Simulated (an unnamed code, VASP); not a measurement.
## Sn24O47 (V_O) in two plane-wave programs

Wanted: the spread between two codes on one cell, functional and k mesh. The cell is taken from a series of runs on this material, whose earlier steps may have relaxed, scaled, displaced or heated it; both programs get it as it stands.

Program: the unnamed code. Level of theory: plane waves, with VASP 6.6.1 beside it; single point at HSE06. Results are calculated unless marked as measured.

## (1) The starting structure

The cell holds 71 atoms: 24 Sn and 47 O. Its edges and angles: a = 9.536 Å, b = 9.536 Å, c = 9.636 Å, α = 90.0°, β = 90.0°, γ = 90.0°. It derives from SnO2 (SnO2 (P4_2/mnm)). Nearest the centre at fractional (0.403, 0.597, 0.500): Sn22 at 2.03 Å, Sn24 at 2.03 Å, Sn9 at 2.08 Å, O52 at 2.61 Å, O46 at 2.88 Å, O43 at 2.88 Å, O47 at 2.88 Å, O42 at 2.89 Å.

As a file:

```xyz
71
Lattice="9.5356 0.0000 0.0000 0.0000 9.5356 0.0000 0.0000 0.0000 9.6357" Properties=species:S:1:pos:R:3 pbc="T T T"
Sn    2.3762    2.3873    1.6038
Sn    9.5351    0.0009    9.6342
Sn    2.3665    2.3652    4.8170
Sn    9.5279    0.0068    3.2061
Sn    2.3783    2.3898    8.0312
Sn    9.5294    0.0076    6.4261
Sn    2.3845    7.1529    1.5974
Sn    9.5241    4.7770    9.6336
Sn    2.3734    7.1623    4.8153
Sn    9.5315    4.7597    3.2093
Sn    2.3829    7.1515    8.0339
Sn    9.5314    4.7590    6.4213
Sn    7.1411    2.3953    1.6044
Sn    4.7583    0.0120    9.6337
Sn    7.1552    2.3808    4.8162
Sn    4.7766    0.0049    3.2100
Sn    7.1408    2.3941    8.0276
Sn    4.7756    0.0044    6.4223
Sn    7.1455    7.1576    1.6006
Sn    4.7755    4.7602    9.6342
Sn    7.1707    7.1696    4.8148
Sn    4.7390    4.7945    3.2273
Sn    7.1490    7.1595    8.0280
Sn    4.7433    4.7953    6.4069
O     0.9158    3.8453    1.5974
O     3.8317    0.9210    1.6142
O     1.4586    1.4577    9.6331
O     3.3120    3.3012    0.0009
O     0.9109    3.8330    4.8159
O     3.8347    0.9145    4.8166
O     1.4508    1.4550    3.2072
O     3.2767    3.3214    3.2254
O     0.9169    3.8470    8.0345
O     3.8376    0.9277    8.0185
O     1.4537    1.4542    6.4277
O     3.2755    3.3285    6.4089
O     0.9259    8.6114    1.6122
O     3.8407    5.7028    1.5860
O     1.4454    6.2370    9.6342
O     3.2988    8.0904    9.6333
O     0.9271    8.6096    4.8159
O     1.4963    6.1915    3.2148
O     3.3507    8.0332    3.2182
O     0.9248    8.6103    8.0201
O     3.8325    5.6943    8.0448
O     1.5031    6.1845    6.4128
O     3.3447    8.0384    6.4161
O     5.6759    3.8595    1.6314
O     8.6064    0.9303    1.5987
O     6.2072    1.4834    9.6342
O     8.0523    3.3284    9.6329
O     5.6900    3.8473    4.8173
O     8.6123    0.9239    4.8164
O     6.2283    1.4619    3.2072
O     8.0715    3.3095    3.2085
O     5.6770    3.8593    8.0021
O     8.6058    0.9292    8.0340
O     6.2268    1.4636    6.4238
O     8.0751    3.3067    6.4254
O     5.6888    8.6195    1.5964
O     8.6076    5.6978    1.6128
O     6.2346    6.2236    9.6299
O     8.0782    8.0772    9.6336
O     5.7021    8.6252    4.8161
O     8.6216    5.7007    4.8151
O     6.2081    6.2604    3.2236
O     8.0813    8.0825    3.2045
O     5.6900    8.6194    8.0341
O     8.6158    5.7040    8.0170
O     6.2147    6.2594    6.4069
O     8.0815    8.0849    6.4249
```

## (2) VASP: single point, HSE06

A single point gives forces, pressure and levels at one fixed geometry, so differences don't come from the geometry; what else differs is listed under the comparison.

Lines of VASP's logs that name or quote its potential files are left out.

The run reads the wave functions of an earlier VASP run, which isn't shown here.

INCAR

```
SYSTEM = Sn24O47
PREC = Accurate
ENCUT = 520
EDIFF = 1E-06
NELM = 100
ISMEAR = 0
SIGMA = 0.01
LREAL = Auto
ALGO = Normal
LHFCALC = .TRUE.
AEXX = 0.25
GGA = PE
HFSCREEN = 0.208
LASPH = .TRUE.
NBANDS = 358
PRECFOCK = Fast
LORBIT = 11
LWAVE = .FALSE.
LCHARG = .FALSE.
ISIF = 2
ISYM = 0
```

POSCAR

```
Sn24O47
1.0
    9.5356236445      0.0000000000      0.0000000000
    0.0000000000      9.5356236445      0.0000000000
    0.0000000000      0.0000000000      9.6357079698
Sn O
24 47
Direct
    0.2491900000      0.2503600000      0.1664400000
    0.9999400000      0.0000900000      0.9998400000
    0.2481700000      0.2480400000      0.4999100000
    0.9991900000      0.0007100000      0.3327300000
    0.2494100000      0.2506200000      0.8334800000
    0.9993500000      0.0008000000      0.6669000000
    0.2500600000      0.7501200000      0.1657800000
    0.9987900000      0.5009600000      0.9997800000
    0.2489000000      0.7511100000      0.4997300000
    0.9995700000      0.4991500000      0.3330600000
    0.2498900000      0.7499800000      0.8337600000
    0.9995600000      0.4990800000      0.6664100000
    0.7488900000      0.2512000000      0.1665100000
    0.4990000000      0.0012600000      0.9997900000
    0.7503600000      0.2496700000      0.4998300000
    0.5009200000      0.0005100000      0.3331400000
    0.7488500000      0.2510700000      0.8331100000
    0.5008200000      0.0004600000      0.6665100000
    0.7493500000      0.7506200000      0.1661100000
    0.5008100000      0.4992000000      0.9998400000
    0.7519900000      0.7518800000      0.4996800000
    0.4969800000      0.5028000000      0.3349300000
    0.7497200000      0.7508200000      0.8331500000
    0.4974300000      0.5028800000      0.6649100000
    0.0960400000      0.4032600000      0.1657800000
    0.4018300000      0.0965800000      0.1675200000
    0.1529600000      0.1528700000      0.9997300000
    0.3473300000      0.3462000000      0.0000900000
    0.0955300000      0.4019700000      0.4998000000
    0.4021400000      0.0959000000      0.4998700000
    0.1521500000      0.1525900000      0.3328500000
    0.3436300000      0.3483100000      0.3347300000
    0.0961600000      0.4034300000      0.8338300000
    0.4024500000      0.0972900000      0.8321700000
    0.1524500000      0.1525000000      0.6670700000
    0.3435000000      0.3490600000      0.6651200000
    0.0971000000      0.9030800000      0.1673200000
    0.4027700000      0.5980500000      0.1646000000
    0.1515800000      0.6540700000      0.9998400000
    0.3459400000      0.8484400000      0.9997500000
    0.0972200000      0.9028900000      0.4998000000
    0.1569200000      0.6493000000      0.3336300000
    0.3513900000      0.8424400000      0.3339900000
    0.0969800000      0.9029600000      0.8323300000
    0.4019100000      0.5971600000      0.8348900000
    0.1576300000      0.6485700000      0.6655200000
    0.3507600000      0.8429900000      0.6658700000
    0.5952300000      0.4047500000      0.1693100000
    0.9025500000      0.0975600000      0.1659100000
    0.6509500000      0.1555600000      0.9998400000
    0.8444400000      0.3490500000      0.9997100000
    0.5967100000      0.4034700000      0.4999400000
    0.9031700000      0.0968900000      0.4998500000
    0.6531600000      0.1533100000      0.3328500000
    0.8464600000      0.3470700000      0.3329800000
    0.5953500000      0.4047200000      0.8304600000
    0.9024900000      0.0974400000      0.8337700000
    0.6530000000      0.1534900000      0.6666700000
    0.8468300000      0.3467700000      0.6668300000
    0.5965800000      0.9039300000      0.1656800000
    0.9026800000      0.5975300000      0.1673800000
    0.6538200000      0.6526700000      0.9994000000
    0.8471600000      0.8470600000      0.9997800000
    0.5979800000      0.9045200000      0.4998200000
    0.9041500000      0.5978300000      0.4997100000
    0.6510400000      0.6565300000      0.3345500000
    0.8474900000      0.8476100000      0.3325600000
    0.5967100000      0.9039200000      0.8337800000
    0.9035400000      0.5981800000      0.8320100000
    0.6517300000      0.6564200000      0.6649100000
    0.8475100000      0.8478600000      0.6667800000
```

KPOINTS

```
Automatic mesh
0
Gamma
1 1 1
0.25 0.25 0.25
```

Potentials, in the order of the species: Sn_d and O (PBE family, release 64).

Launch:

```bash
$ export OMP_NUM_THREADS=3
$ mpirun -np 1 vasp_std
```

Numbers of over 12 decimals in the logs are rounded to 6 here.

Output:

```text
[banner, memory and clock lines left out]
running    1 mpi-ranks, on    1 nodes
[...]
Offloading initialized ...    1 GPUs detected
[...]
LDA part: xc-table for (Slater+PW92), standard interpolation
|                                                                             |
|           W    W    AA    RRRRR   N    N  II  N    N   GGGG   !!!           |
|           W    W   A  A   R    R  NN   N  II  NN   N  G    G  !!!           |
|           W    W  A    A  R    R  N N  N  II  N N  N  G       !!!           |
|           W WW W  AAAAAA  RRRRR   N  N N  II  N  N N  G  GGG   !            |
|           WW  WW  A    A  R   R   N   NN  II  N   NN  G    G                |
|           W    W  A    A  R    R  N    N  II  N    N   GGGG   !!!           |
|                                                                             |
|     Your generating k-point grid is not commensurate with the symmetry      |
|     of the lattice. This can cause slow convergence with respect to         |
|     k-points for HF-type calculations.                                      |
[...]
|      ) and/or shift your grid to Gamma (G) (e.g. required for               |
|        hexagonal, fcc, and fcc-orthorhombic lattices).                      |
|      ) and/or set KBLOWUP = .FALSE.                                         |
|                                                                             |

 found WAVECAR, reading the header
 POSCAR, INCAR and KPOINTS ok, starting setup
[...]
reading WAVECAR
 the WAVECAR file was read successfully
 initial charge from wavefunction
 entering main loop
       N       E                     dE             d eps       ncg     rms          rms(c)
DAV:   1    -0.556804073693E+03   -0.55680E+03   -0.14167E+01  3440   0.103E+01    0.481E+00
DAV:   2    -0.557124952977E+03   -0.32088E+00   -0.15399E+00  3672   0.285E+00    0.405E+00
DAV:   3    -0.557075051279E+03    0.49902E-01   -0.11071E-01  4264   0.118E+00    0.265E+00
DAV:   4    -0.557065504031E+03    0.95472E-02   -0.36549E-02  4080   0.510E-01    0.163E+00
[...]
DAV:  12    -0.557060601471E+03   -0.16126E-05   -0.17211E-06  1952   0.548E-03    0.261E-02
DAV:  13    -0.557060602808E+03   -0.13365E-05   -0.12796E-06  1720   0.404E-03    0.157E-02
DAV:  14    -0.557060603708E+03   -0.90024E-06   -0.52381E-07  1676   0.300E-03
   1 F= -.55706060E+03 E0= -.55706060E+03  d E =-.390771E-79
```

Hardware: 1 × NVIDIA H100 80GB HBM3 (shared with other runs) with 1 MPI rank × 3 threads of AMD EPYC 7R13 (Zen 3), shared host.

OUTCAR, selected parts (step 2):

```text
 POSITION                                       TOTAL-FORCE (eV/Angst)
 -----------------------------------------------------------------------------------
      2.37618      2.38734      1.60377         0.049016      0.025687      0.027405
      9.53505      0.00086      9.63417         0.003096     -0.003602     -0.002312
      2.36646      2.36522      4.81699         0.050882      0.094863      0.025374
      9.52790      0.00677      3.20609         0.009371     -0.003226     -0.013621
      2.37828      2.38982      8.03117         0.047168      0.044081     -0.062852
      9.52943      0.00763      6.42605         0.008288     -0.004329      0.017156
      2.38448      7.15286      1.59741         0.050824     -0.042570      0.040884
      9.52409      4.77697      9.63359         0.012121      0.008313     -0.005152
      2.37342      7.16230      4.81525         0.166201     -0.168332     -0.000065
      9.53152      4.75971      3.20927         0.021742      0.016518      0.019133
      2.38286      7.15153      8.03387         0.044710     -0.055704     -0.046885
      9.53143      4.75904      6.42133         0.045999      0.021419     -0.013869
      7.14113      2.39535      1.60444        -0.025308      0.034875      0.029840
      4.75828      0.01201      9.63368        -0.000118     -0.017661      0.001632
[...]
-----------------------------------------------------------------------------------
    total drift:                                0.041537     -0.047493      0.007421

  FREE ENERGIE OF THE ION-ELECTRON SYSTEM (eV)
  ---------------------------------------------------
  free  energy   TOTEN  =      -557.0606037078 eV

  energy  without entropy=     -557.0606037078  energy(sigma->0) =     -557.06060371
```

The run ends at a pressure of -1.68 GPa, with forces up to 0.31 eV/Å.

## Correction: VASP summed other k points than those typed

The log of VASP's single point in step 2 has this warning:

```text
 -----------------------------------------------------------------------------
|                                                                             |
|           W    W    AA    RRRRR   N    N  II  N    N   GGGG   !!!           |
|           W    W   A  A   R    R  NN   N  II  NN   N  G    G  !!!           |
|           W    W  A    A  R    R  N N  N  II  N N  N  G       !!!           |
|           W WW W  AAAAAA  RRRRR   N  N N  II  N  N N  G  GGG   !            |
|           WW  WW  A    A  R   R   N   NN  II  N   NN  G    G                |
|           W    W  A    A  R    R  N    N  II  N    N   GGGG   !!!           |
|                                                                             |
|     Your generating k-point grid is not commensurate with the symmetry      |
|     of the lattice. This can cause slow convergence with respect to         |
|     k-points for HF-type calculations.                                      |
|     Suggested SOLUTIONS:                                                    |
|      ) If not already the case, use automatic k-point generation,           |
|      ) and/or shift your grid to Gamma (G) (e.g. required for               |
|        hexagonal, fcc, and fcc-orthorhombic lattices).                      |
|      ) and/or set KBLOWUP = .FALSE.                                         |
|                                                                             |
 -----------------------------------------------------------------------------
```

KPOINTS asks for a 1×1×1 mesh shifted by a quarter step, which is 1 point. The lattice's rotations don't map that mesh onto itself, and even with ISYM = 0 VASP adds its images, so it ran on 4 points. The two programs therefore didn't have the same mesh.

The rerun sets ISYM = -1, which keeps the points as typed. It starts from fresh semilocal orbitals, as the first run did. Changes to INCAR:

```diff
-ISYM = 0
+ISYM = -1
```

VASP rounds the bands to 384 for these ranks. Started by `mpirun -np 32 vasp_std`, it ends with:

```text
DAV:  12    -0.557561785034E+03   -0.17305E-05   -0.16161E-06   608   0.443E-03    0.268E-02
DAV:  13    -0.557561786383E+03   -0.13493E-05   -0.88590E-07   480   0.340E-03    0.161E-02
DAV:  14    -0.557561787302E+03   -0.91951E-06   -0.48303E-07   512   0.231E-03
   1 F= -.55756179E+03 E0= -.55756179E+03  d E =-.331135E-57
```

Before and after:

| run | k points | energy (eV) | pressure (GPa) | largest force (eV/Å) |
| --- | --- | --- | --- | --- |
| first run | 4 | -557.0606 | -1.68 | 0.309 |
| rerun | 1 | -557.5618 | -1.85 | 0.287 |

The warning on the mesh is gone from the rerun's log. The first run was on 1 × NVIDIA H100 80GB HBM3 (shared with other runs) with 1 MPI rank × 3 threads of AMD EPYC 7R13 (Zen 3), shared host. The rerun used another build of VASP 6.6.1, on 32 MPI ranks of AMD EPYC (Zen 4) in a virtual machine, shared host.

The energy goes from -557.0606 to -557.5618 eV and the largest force goes from 0.309 to 0.287 eV/Å (-7.0 %). Single force components change by up to 0.031 eV/Å. The rerun's values are the ones to compare with the unnamed code's, although the first run had more k points.

(Part 1 of 2 ends here.)

[Lines on the potential files, build, host, timing and source positions are cut from VASP's logs without a mark.]

[Logs are printed without paths, hosts, clocks, repeated set-up lines and the standing remarks that a program may print on its own settings, such as how far it seeks lower states.]

[Hosts, paths, dates, database ids (printed as entryN), source tags and the programs' standing remarks are cut or masked in the printed files.]
